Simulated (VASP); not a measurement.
Here is a VASP 6.6.1 calculation.

The input INCAR:

```
SYSTEM = SnH
  PREC = Accurate
  ENCUT = 600
  EDIFF = 1E-7
  ISMEAR = -1
  SIGMA = 0.02
  LREAL = .FALSE.
  LASPH = .TRUE.
  NELM = 60
  ALGO = Normal
  ISIF = 3
  LWAVE = .FALSE.
  LCHARG = .FALSE.
  LDIPOL = .TRUE.
  IDIPOL = 3
  DIPOL = 0.5 0.5 0.309
  GGA = PS
  IBRION = 2
  NSW = 80
  EDIFFG = -0.005
```

The input KPOINTS:

```
regular mesh
0
G
  6 6 1
  0 0 0
```

File POSCAR:

```
SnH
1.0
    4.7134077422      0.0000000000      0.0000000000
   -2.3567038711      4.0819308431      0.0000000000
    0.0000000000      0.0000000000     32.3669333360
Sn H
2 2
Direct
    0.3333333333      0.6666666667      0.3216805084
    0.6666666667      0.3333333333      0.2962340711
    0.3333333333      0.6666666667      0.3753505311
    0.6666666667      0.3333333333      0.2425640483
```

Potentials or basis: VASP PAW PBE potentials, release 64 (Sn_d, H).

The run is started by

```bash
$ cat potpaw_PBE.64/Sn_d/POTCAR potpaw_PBE.64/H/POTCAR > POTCAR
$ mpirun -np 1 vasp_std > vasp.out
```

Q: Estimate the relaxed cell.

A: a = 4.631 Å, b = 4.631 Å, c = 32.271 Å, α = 90.00°, β = 90.00°, γ = 120.00°.

Q: Predict the space group after relaxing (to 0.1 Å).

A: P-3m1 (No. 164).

Q: What does it give for the band gap on the k mesh?

A: 0.61 eV.

Step by step:
```tsv
step	energy change (eV)	largest force (eV/Å)	pressure (GPa)	volume (Å³)
1	0.0000	0.1102	-0.21	622.73
2	-0.0163	0.0510	-0.04	604.56
3	-0.0169	0.0874	0.01	600.67
4	-0.0172	0.1329	-0.01	599.52
5	-0.0177	0.0518	0.00	600.04
6	-0.0179	0.0366	0.00	599.87
7	-0.0181	0.0020	0.00	599.47
```

Caveat: the PAW data sets were made with another functional, which shifts forces and pressure a little; spin-orbit coupling is left out, which moves the levels of the heavy elements.

Refining the calculation:

A setting needs another look in the VASP run above. ISIF = 3 relaxes the whole cell, including the vector across the vacuum. That length has no physical value to relax to, so the relaxed volume means nothing, and if the vacuum shrinks the periodic images begin to interact. Only the in-plane vectors should relax.

The run was repeated with this line in the INCAR, all else as before:

```
LATTICE_CONSTRAINTS = .TRUE. .TRUE. .FALSE.
```

|  | first run | second run |
| --- | --- | --- |
| length of the vector across the vacuum (Å) | 32.271 | 32.367 |
| relaxed length of the first cell vector (Å) | 4.631 | 4.633 |
| relaxed length of the second cell vector (Å) | 4.631 | 4.633 |
| gap on the k mesh (eV) | 0.61 | 0.60 |

The first run's third vector and volume are artefacts of the relaxation. The in-plane vectors agree to 0.002 Å, so those stand.

Both runs used VASP 6.6.1, the later one in a build with local bug fixes that don't change this comparison. The second took 17 min on one core of an Intel Xeon Platinum 8375C, on a shared host.
